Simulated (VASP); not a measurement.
# CdSe (I-4m2) in VASP: further runs

CdSe is run at these levels: r2SCAN, PBE; tasks: dielectric tensor, G0W0 quasiparticle levels.

Everything below comes from runs of VASP 6.6.1. Logs are shortened: lines on timing, memory, paths and dates and some standing lists are left out, and cuts for length are marked.

### 1 The cell of the first run

It takes space group I-4m2 (No. 119, tetragonal). The conventional cell has a = 4.165 Å, b = 4.165 Å, c = 6.473 Å, α = 90.00°, β = 90.00°, γ = 90.00°. Within 3.5 Å of Cd (site symmetry -4m2) lie 4 Se at 2.64 Å. Se (site symmetry -4m2) has 4 Cd at 2.64 Å within 3.5 Å.

### 2 Dielectric tensor, r2SCAN (epitaxial xy strain -4.0%)

Input file INCAR:

```
SYSTEM = CdSe
PREC = Accurate ; ENCUT = 520
EDIFF = 1E-8 ; ISMEAR = 0
SIGMA = 0.01 ; LREAL = .FALSE.
LASPH = .TRUE. ; NELM = 100
ALGO = Normal ; ISIF = 2
LWAVE = .FALSE. ; LCHARG = .FALSE.
METAGGA = R2SCAN ; LMIXTAU = .TRUE.
LCALCEPS = .TRUE.
```

Input file KPOINTS:

```
regular mesh
0
G
  6 6 6
  0 0 0
```

Input file POSCAR:

```
CdSe
1.0
    0.0000000000      2.9450697268      3.2364023001
    2.9450697268      0.0000000000      3.2364023001
    2.9450697268      2.9450697268      0.0000000000
Cd Se
1 1
Direct
    0.0000000000      0.0000000000      0.0000000000
    0.2500000000      0.2500000000      0.2500000000
```

Potentials or basis: VASP PAW PBE potentials, release 64 (Cd, Se).

Command:

```bash
$ cat potpaw_PBE.64/Cd/POTCAR potpaw_PBE.64/Se/POTCAR > POTCAR
$ mpirun -np 1 vasp_std > vasp.out
```

OUTCAR:

```text
SYSTEM = CdSe
   PREC = Accurate
   ENCUT = 520
   EDIFF = 1E-8
   ISMEAR = 0
   LREAL = .FALSE.
   LASPH = .TRUE.
   NELM = 100
   ISIF = 2
   METAGGA = R2SCAN

 ion  position               nearest neighbor table
   1  0.000  0.000  0.000-   2 2.64   2 2.64   2 2.64   2 2.64
   2  0.250  0.250  0.250-   1 2.64   1 2.64   1 2.64   1 2.64

  LATTYP: Found a body centered tetragonal cell.
 ALAT       =     4.1649575498
 C/A-ratio  =     1.5541105816

  Lattice vectors:

 A1 = (  -2.9450697268,   0.0000000000,   3.2364023001)
 A2 = (   2.9450697268,   0.0000000000,   3.2364023001)
 A3 = (   0.0000000000,   2.9450697268,  -3.2364023001)

Analysis of symmetry for initial positions (statically):
=====================================================================
 Subroutine PRICEL returns:
 Original cell was already a primitive cell.

 Routine SETGRP: Setting up the symmetry group for a
 body centered tetragonal supercell.

 Subroutine GETGRP returns: Found  8 space group operations
 (whereof  8 operations were pure point group operations)
 out of a pool of 16 trial point group operations.

The static configuration has the point symmetry D_2d.

Analysis of symmetry for dynamics (positions and initial velocities):
=====================================================================
 Subroutine PRICEL returns:
 Original cell was already a primitive cell.

 Routine SETGRP: Setting up the symmetry group for a
 body centered tetragonal supercell.

 Subroutine GETGRP returns: Found  8 space group operations
 (whereof  8 operations were pure point group operations)
 out of a pool of 16 trial point group operations.

The dynamic configuration has the point symmetry D_2d.

 Subroutine INISYM returns: Found  8 space group operations
 (whereof  8 operations are pure point group operations),
 and found     1 'primitive' translations

----------------------------------------------------------------------------------------

                                     Primitive cell

  volume of cell :      56.1415

  direct lattice vectors                    reciprocal lattice vectors
     0.000000000  2.945069727  3.236402300    -0.169775267  0.169775267  0.154492536
     2.945069727  0.000000000  3.236402300     0.169775267 -0.169775267  0.154492536
     2.945069727  2.945069727  0.000000000     0.169775267  0.169775267 -0.154492536

  length of vectors
[... 138 lines left out ...]

 k-point     1 :       0.0000    0.0000    0.0000
  band No.  band energies     occupation
      1     -12.3537      2.00000
      2      -7.5429      2.00000
      3      -7.4927      2.00000
      4      -7.4915      2.00000
      5      -7.1248      2.00000
      6      -7.1065      2.00000
      7       0.4087      2.00000
      8       0.7679      2.00000
      9       0.7686      2.00000
     10   10000.0000      0.00000
     11   10000.0000      0.00000
     12   10000.0000      0.00000
     13   10000.0000      0.00000
[... 354 lines left out ...]
  band No.  band energies     occupation
      1     -11.8587      2.00000
      2      -7.3482      2.00000
      3      -7.2806      2.00000
      4      -7.2221      2.00000
      5      -7.0718      2.00000
      6      -6.7247      2.00000
      7      -3.1187      2.00000
      8      -1.5227      2.00000
      9      -1.0692      2.00000
     10   10000.0000      0.00000
     11   10000.0000      0.00000
     12   10000.0000      0.00000
     13   10000.0000      0.00000

 [... further k-points ...]

------------------------ aborting loop because EDIFF is reached ----------------------------------------

            Ionic dipole moment: p[ion]=(     8.83521     8.83521     9.70921 ) |e| Angst

 Total electronic dipole moment: p[elc]=(     0.01186     0.01186     0.03032 ) |e| Angst

 MACROSCOPIC STATIC DIELECTRIC TENSOR (including local field effects)
 ------------------------------------------------------
           6.322598    -0.000000     0.000000
           0.000000     6.322598     0.000000
           0.000000     0.000000     6.577249
 ------------------------------------------------------

 PIEZOELECTRIC TENSOR (including local field effects) (e Angst)
          XX          YY          ZZ          XY          YZ          ZX
  --------------------------------------------------------------------------------
  x     0.00000     0.00000     0.00000     0.00000    -2.31056     0.00000
  y     0.00000     0.00000     0.00000     0.00000     0.00000    -2.31056
  z     0.00000     0.00000     0.00000    -1.95999     0.00000     0.00000

 PIEZOELECTRIC TENSOR (including local field effects) (C/m^2)
          XX          YY          ZZ          XY          YZ          ZX
  --------------------------------------------------------------------------------
  x     0.00000     0.00000     0.00000     0.00000    -0.65939     0.00000
  y     0.00000     0.00000     0.00000     0.00000     0.00000    -0.65939
  z     0.00000     0.00000     0.00000    -0.55935     0.00000     0.00000

 BORN EFFECTIVE CHARGES (including local field effects) (in |e|, cummulative output)
 ---------------------------------------------------------------------------------
 ion    1
    1     2.15860     0.00000    -0.00000
    2     0.00000     2.15860    -0.00000
    3     0.00000     0.00000     2.39480
 ion    2
    1    -2.15860     0.00000     0.00000
    2     0.00000    -2.15860     0.00000
    3     0.00000     0.00000    -2.39480

  FORCE on cell =-STRESS in cart. coord.  units (eV):
  Direction    XX          YY          ZZ          XY          YZ          ZX
  --------------------------------------------------------------------------------------
  -------------------------------------------------------------------------------------
  Total        0.7618356      0.7618356      0.1007525      0.0000000      0.0000000      0.0000000
  in kB       21.7414350     21.7414350      2.8752960      0.0000000      0.0000000      0.0000000
  external PRESSURE =      15.4527220 kB  Pullay stress =       0.0000000 kB

 VOLUME and BASIS-vectors are now :
 -----------------------------------------------------------------------------
  energy-cutoff  :      520.00
  volume of cell :       56.14
      direct lattice vectors                 reciprocal lattice vectors
     0.000000000  2.945069727  3.236402300    -0.169775267  0.169775267  0.154492536
     2.945069727  0.000000000  3.236402300     0.169775267 -0.169775267  0.154492536
     2.945069727  2.945069727  0.000000000     0.169775267  0.169775267 -0.154492536

 POSITION                                       TOTAL-FORCE (eV/Angst)
 -----------------------------------------------------------------------------------
      0.00000      0.00000      0.00000         0.000000      0.000000     -0.000000
      1.47253      1.47253      1.61820        -0.000000     -0.000000      0.000000
 -----------------------------------------------------------------------------------
    total drift:                               -0.000039     -0.000039     -0.000039

  FREE ENERGIE OF THE ION-ELECTRON SYSTEM (eV)
  ---------------------------------------------------
  free  energy   TOTEN  =       -35.8843820979 eV

  energy  without entropy=      -35.8843820979  energy(sigma->0) =      -35.88438210
```

Run time: 34 min. Hardware: 1 thread of Intel Xeon 6975P-C (Granite Rapids), shared host; peak memory 0.49 GiB.

What came out:

```
Band gap on the k mesh                  : 0.95 eV
Electronic dielectric tensor (diagonal) : 6.32, 6.32, 6.58
Born charges (mean of the diagonal)     : Cd +2.24; Se -2.24 e
```

Mean-field levels at points of the mesh, in eV from the valence-band top:
```csv
k point,band 6,band 7,band 8,band 9,band 10,band 11,band 12,band 13
"(0.00, 0.00, 0.00)",-7.87,-0.36,0.00,0.00,0.95,6.40,6.40,6.44
"(0.50, 0.00, 0.00)",-7.58,-4.52,-1.09,-0.64,2.67,6.59,7.20,7.76
"(0.50, 0.50, 0.00)",-7.62,-4.55,-1.71,-1.71,3.61,4.60,8.97,10.95
"(0.50, 0.00, 0.50)",-7.46,-4.00,-2.18,-2.03,3.25,3.79,9.83,10.09
```

Electronic dielectric tensor:
```
6.32 0.00 0.00
0.00 6.32 0.00
0.00 0.00 6.58
```

Born effective charge tensors (e):
atom 1, Cd
```
2.16 0.00 0.00
0.00 2.16 0.00
0.00 0.00 2.39
```
atom 2, Se
```
-2.16  0.00  0.00
 0.00 -2.16  0.00
 0.00  0.00 -2.39
```

Dipole moments of the cell (e·Å, modulo the quantum; the electronic one includes what the last applied field induces): ionic 8.835, 8.835, 9.709; electronic 0.012, 0.012, 0.030

Caveat: the cell differs from its parent crystal (epitaxial xy strain -4.0%); the structure was generated, so it needn't be the stable form of CdSe; the PAW data sets were made with another functional, which shifts forces and pressure a little.

(Continued in part 2 of 2.)

A closer look at the VASP input:

The output of one of the VASP runs behind these results (CdSe, r2SCAN, 6×6×6 mesh) holds a warning:

```
One or more components of EFIELD_PEAD are too large for comfort. In
all probability, you are too near to the onset of Zener tunneling.
Possible SOLUTIONS:
) Choose a smaller electric field.
) Use a less dense grid of k-points.
```

The finite field is too strong for this gap and k mesh. Near the onset of Zener tunnelling the polarised state is no longer stable, and the response needn't be linear. A weaker field also needs a tight EDIFF, as the signal shrinks with it.

So the calculation was run again with this line in the INCAR, and nothing else changed:

```
EFIELD_PEAD = 0.002 0.002 0.002
```

The warning no longer appears.

|  | first run | second run |
| --- | --- | --- |
| electronic dielectric constant, mean of the diagonal | 6.41 | 6.34 |
| largest Born charge in size, mean of the diagonal (e) | 2.24 | 2.23 |

With the change the dielectric constant falls by 0.07 (1.1 %). The weaker field's signal is nearer the noise of the electronic convergence, so the difference is a guide to the uncertainty rather than a correction.

Both runs used VASP 6.6.1, the later one in a build with local bug fixes that don't change this comparison. The second took 19 min on one core of an Intel Xeon 6975P-C, on a shared host.
